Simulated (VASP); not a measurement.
# MgO (de600) (Fm-3m) in VASP: a series of runs, part 2 of 2

VASP 6.6.1.

### Step 3. Relaxation of cell and atoms, LDA

This run uses another cell than the first one, of 9.59 Å³/atom, 1.065 times its volume.

Contents of INCAR:

```
ALGO = Normal ; EDIFF = 1E-6
EDIFFG = -0.05 ; ENCUT = 600
GGA = CA ; IBRION = 2
ISIF = 3 ; ISMEAR = 0
LASPH = True ; LCHARG = False
LREAL = False ; LWAVE = False
NELM = 60 ; NSW = 100
PREC = Accurate ; SIGMA = 0.1
```

Contents of KPOINTS:

```
k-points
0
Gamma
  8 8 8
```

Contents of POSCAR:

```
MgO
1.0
    0.0000000000      2.1245000000      2.1245000000
    2.1245000000      0.0000000000      2.1245000000
    2.1245000000      2.1245000000      0.0000000000
Mg O
1 1
Direct
    0.0000000000      0.0000000000      0.0000000000
    0.5000000000      0.5000000000      0.5000000000
```

Potentials or basis: VASP PAW LDA potentials, release 64 (Mg, O).

On the command line:

```
$ cat potpaw_LDA.64/Mg/POTCAR potpaw_LDA.64/O/POTCAR > POTCAR
$ mpirun -np 1 vasp_std > vasp.out
```

Wall time 13 s (1 thread of Intel Xeon Platinum 8259CL at 2.50GHz (Skylake/Cascade Lake), shared host); peak memory 0.14 GiB.

It converged, with:

| Quantity | Value |
| --- | --- |
| Free energy | -13.4525 eV |
| Relaxed volume | 8.89 Å³/atom |
| Relaxed cell | a = 2.930 Å, b = 2.930 Å, c = 2.930 Å, α = 60.00°, β = 60.00°, γ = 60.00° |
| Space group after relaxing (to 0.05 Å) | Fm-3m (No. 225) |
| Energy gained by relaxing | 26.9 meV/atom |
| Ionic steps | 3 |
| Pressure after relaxing | 0.0 GPa |
| Band gap on the k mesh | 5.16 eV, direct |

The path:
| step | energy change (eV) | largest force (eV/Å) | pressure (GPa) | volume (Å³) |
| --- | --- | --- | --- | --- |
| 1 | 0.0000 | 0.0000 | -11.57 | 19.18 |
| 2 | -0.0469 | 0.0000 | 4.99 | 17.32 |
| 3 | -0.0539 | 0.0000 | 0.03 | 17.78 |

Final structure:
```
Mg O
1.0
     0.00000    2.07155    2.07155
     2.07155    0.00000    2.07155
     2.07155    2.07155    0.00000
Mg O
1 1
Direct
  0.00000 0.00000 0.00000
  0.50000 0.50000 0.50000
```

Levels at points of the mesh, in eV from the valence-band top:
```tsv
k point	band 1	band 2	band 3	band 4	band 5	band 6	band 7	band 8
(0.00, 0.00, 0.00)	-17.27	0.00	0.00	0.00	5.16	15.80	15.80	15.80
(0.50, 0.00, 0.00)	-15.78	-4.92	-0.72	-0.72	8.05	12.96	16.51	16.51
(0.50, 0.50, 0.00)	-15.49	-4.36	-1.44	-1.44	8.94	10.25	13.42	19.39
```

LDA usually gives volumes a few per cent too small. Zero-point motion and thermal expansion aren't in these numbers.

### Step 4. Single point, LDA

This run uses another cell than the first one, of 9.59 Å³/atom, 1.065 times its volume.

Contents of INCAR:

```
  ALGO = Normal
  EDIFF = 1E-6
  ENCUT = 600
  GGA = CA
  GGA_COMPAT = F
  ISIF = 2
  ISMEAR = 0
  LASPH = T
  LCHARG = T
  LELF = T
  LREAL = F
  LVHAR = T
  LWAVE = F
  NBANDS = 15
  NELM = 120
  PREC = Accurate
  SIGMA = 0.1
```

KPOINTS is that of step 3.

POSCAR is that of step 3.

Potentials or basis: VASP PAW LDA potentials, release 64 (Mg_sv, O).

On the command line:

```
$ cat potpaw_LDA.64/Mg_sv/POTCAR potpaw_LDA.64/O/POTCAR > POTCAR
$ mpirun -np 1 vasp_std > vasp.out
```

OUTCAR:

```text
EDIFF = 1E-6
   ENCUT = 600
   GGA = CA
   ISIF = 2
   ISMEAR = 0
   LASPH = T
   LREAL = F
   NELM = 120
   PREC = Accurate

 ion  position               nearest neighbor table
   1  0.000  0.000  0.000-   2 2.12   2 2.12   2 2.12   2 2.12   2 2.12   2 2.12
   2  0.500  0.500  0.500-   1 2.12   1 2.12   1 2.12   1 2.12   1 2.12   1 2.12

  LATTYP: Found a face centered cubic cell.
 ALAT       =     4.2490000000

  Lattice vectors:

 A1 = (   0.0000000000,   2.1245000000,   2.1245000000)
 A2 = (   2.1245000000,   0.0000000000,   2.1245000000)
 A3 = (   2.1245000000,   2.1245000000,   0.0000000000)

Analysis of symmetry for initial positions (statically):
=====================================================================
 Subroutine PRICEL returns:
 Original cell was already a primitive cell.

 Routine SETGRP: Setting up the symmetry group for a
 face centered cubic supercell.

 Subroutine GETGRP returns: Found 48 space group operations
 (whereof 48 operations were pure point group operations)
 out of a pool of 48 trial point group operations.

The static configuration has the point symmetry O_h .

Analysis of symmetry for dynamics (positions and initial velocities):
[... 166 lines left out ...]
 k-point     1 :       0.0000    0.0000    0.0000
  band No.  band energies     occupation
      1     -69.0243      2.00000
      2     -36.4942      2.00000
      3     -36.4942      2.00000
      4     -36.4942      2.00000
      5     -14.4527      2.00000
      6       2.4002      2.00000
      7       2.4002      2.00000
      8       2.4002      2.00000
      9       6.8308      0.00000
     10      17.7810      0.00000
     11      17.7810      0.00000
     12      17.7810      0.00000
     13      21.7393      0.00000
     14      23.3438      0.00000
[... 401 lines left out ...]
      2     -36.5630      2.00000
      3     -36.5228      2.00000
      4     -36.5094      2.00000
      5     -13.0055      2.00000
      6      -1.5577      2.00000
      7       0.4941      2.00000
      8       1.4295      2.00000
      9      11.7210      0.00000
     10      14.1614      0.00000
     11      15.3679      0.00000
     12      18.6812      0.00000
     13      22.3498      0.00000
     14      23.8013      0.00000
     15      27.8007      0.00000

 [... further k-points ...]
[... 5 lines left out ...]
  --------------------------------------------------------------------------------------
  -------------------------------------------------------------------------------------
  Total       -1.1361677     -1.1361677     -1.1361677      0.0000000      0.0000000      0.0000000
  in kB      -94.9189266    -94.9189266    -94.9189266      0.0000000      0.0000000      0.0000000
  external PRESSURE =     -94.9189266 kB  Pullay stress =       0.0000000 kB

 VOLUME and BASIS-vectors are now :
 -----------------------------------------------------------------------------
  energy-cutoff  :      600.00
  volume of cell :       19.18
      direct lattice vectors                 reciprocal lattice vectors
     0.000000000  2.124500000  2.124500000    -0.235349494  0.235349494  0.235349494
     2.124500000  0.000000000  2.124500000     0.235349494 -0.235349494  0.235349494
     2.124500000  2.124500000  0.000000000     0.235349494  0.235349494 -0.235349494

 POSITION                                       TOTAL-FORCE (eV/Angst)
 -----------------------------------------------------------------------------------
      0.00000      0.00000      0.00000        -0.000000     -0.000000     -0.000000
      2.12450      2.12450      2.12450         0.000000      0.000000      0.000000
 -----------------------------------------------------------------------------------
    total drift:                                0.000000     -0.000000     -0.000000

  FREE ENERGIE OF THE ION-ELECTRON SYSTEM (eV)
  ---------------------------------------------------
  free  energy   TOTEN  =       -13.2166306389 eV

  energy  without entropy=      -13.2166306389  energy(sigma->0) =      -13.21663064
```

OSZICAR:

```text
N       E                     dE             d eps       ncg     rms          rms(c)
DAV:   1     0.133115196972E+03    0.13312E+03   -0.11202E+04   870   0.139E+03
DAV:   2    -0.104032541759E+02   -0.14352E+03   -0.13696E+03  1010   0.382E+02
DAV:   3    -0.147649433041E+02   -0.43617E+01   -0.43442E+01  1119   0.670E+01
DAV:   4    -0.148156879121E+02   -0.50745E-01   -0.50742E-01   989   0.742E+00
DAV:   5    -0.148163876552E+02   -0.69974E-03   -0.69974E-03  1143   0.726E-01    0.842E+00
DAV:   6    -0.132842808232E+02    0.15321E+01   -0.25109E+00   912   0.147E+01    0.284E+00
DAV:   7    -0.132456800753E+02    0.38601E-01   -0.12392E-01  1024   0.295E+00    0.168E+00
DAV:   8    -0.132175755749E+02    0.28105E-01   -0.44125E-02  1094   0.198E+00    0.321E-01
DAV:   9    -0.132165943330E+02    0.98124E-03   -0.31500E-03   996   0.483E-01    0.793E-02
DAV:  10    -0.132166449401E+02   -0.50607E-04   -0.15695E-04  1080   0.155E-01    0.487E-02
DAV:  11    -0.132166307392E+02    0.14201E-04   -0.24749E-05  1010   0.551E-02    0.377E-03
DAV:  12    -0.132166306389E+02    0.10037E-06   -0.32379E-07   673   0.885E-03
   1 F= -.13216631E+02 E0= -.13216631E+02  d E =-.221691E-19
```

Wall time 5.6 s (1 thread of Intel Xeon 6975P-C (Granite Rapids), shared host); peak memory 0.12 GiB.

Results:

| Property | Result |
| --- | --- |
| Free energy | -13.2166 eV |
| Pressure | -9.5 GPa |
| Band gap on the k mesh | 4.43 eV, direct |

Caveat: the cutoff is under 1.25 times the usual one of these potentials, so pressure, stress and relaxed cells hold a basis-set (Pulay) error. As with any semilocal functional, this LDA gap is likely too small.

### Step 5. Summary

```tsv
task	potentials or basis	cell	smearing	second run	gap on the mesh (eV)	pressure (GPa)	relaxed volume (Å³/atom)
relaxation of cell and atoms	VASP PAW LDA potentials, release 64 (Mg, O)	relaxed from a = 2.942 Å, angles 60.0°, 2 atoms	gaussian 0.02 eV	-	5.15	0.0	8.89
relaxation of cell and atoms	VASP PAW LDA potentials, release 64 (Mg, O)	relaxed from a = 3.004 Å, angles 60.0°, 2 atoms	gaussian 0.1 eV	-	5.16	0.0	8.89
single point	VASP PAW LDA potentials, release 64 (Mg_sv, O)	a = 3.004 Å, angles 60.0°, 2 atoms	gaussian 0.1 eV	valence_matched	4.43	-9.5	-
```

Alike in all rows: level LDA; no spin polarisation; k mesh 8 × 8 × 8; cutoff (eV) 600.

Caveats: the cutoff is under 1.25 times the usual one of these potentials, so pressure, stress and relaxed cells hold a basis-set (Pulay) error (some runs).

Absolute energies hang on the potentials; compare differences alone.

Refining the calculation:

There is a fault in the input of one of the VASP runs behind these results (MgO, LDA, 8×8×8 mesh, Mg_sv). ENCUT = 600 eV leaves little margin over the default cutoff (ENMAX) of the Mg_sv potential. An incomplete basis shows most in the stress, where it acts as a false pressure (Pulay stress), and so also in a relaxed cell. The usual choice for stresses is about 1.3 times the largest ENMAX.

So the calculation was run again with this line in the INCAR, and nothing else changed:

```
ENCUT = 650
```

|  | first run | second run |
| --- | --- | --- |
| pressure (GPa) | -9.49 | -9.85 |
| gap on the k mesh (eV) | 4.43 | 4.43 |

With the change the pressure falls by 0.36 GPa. As far as this setting goes, the second run's values are the better ones. The other settings and the input cell are as before, and weren't tested.

Both runs used VASP 6.6.1, the later one in a build with local bug fixes that don't change this comparison. The second took 5.2 s on one core of an Intel Xeon 6975P-C, on a shared host.
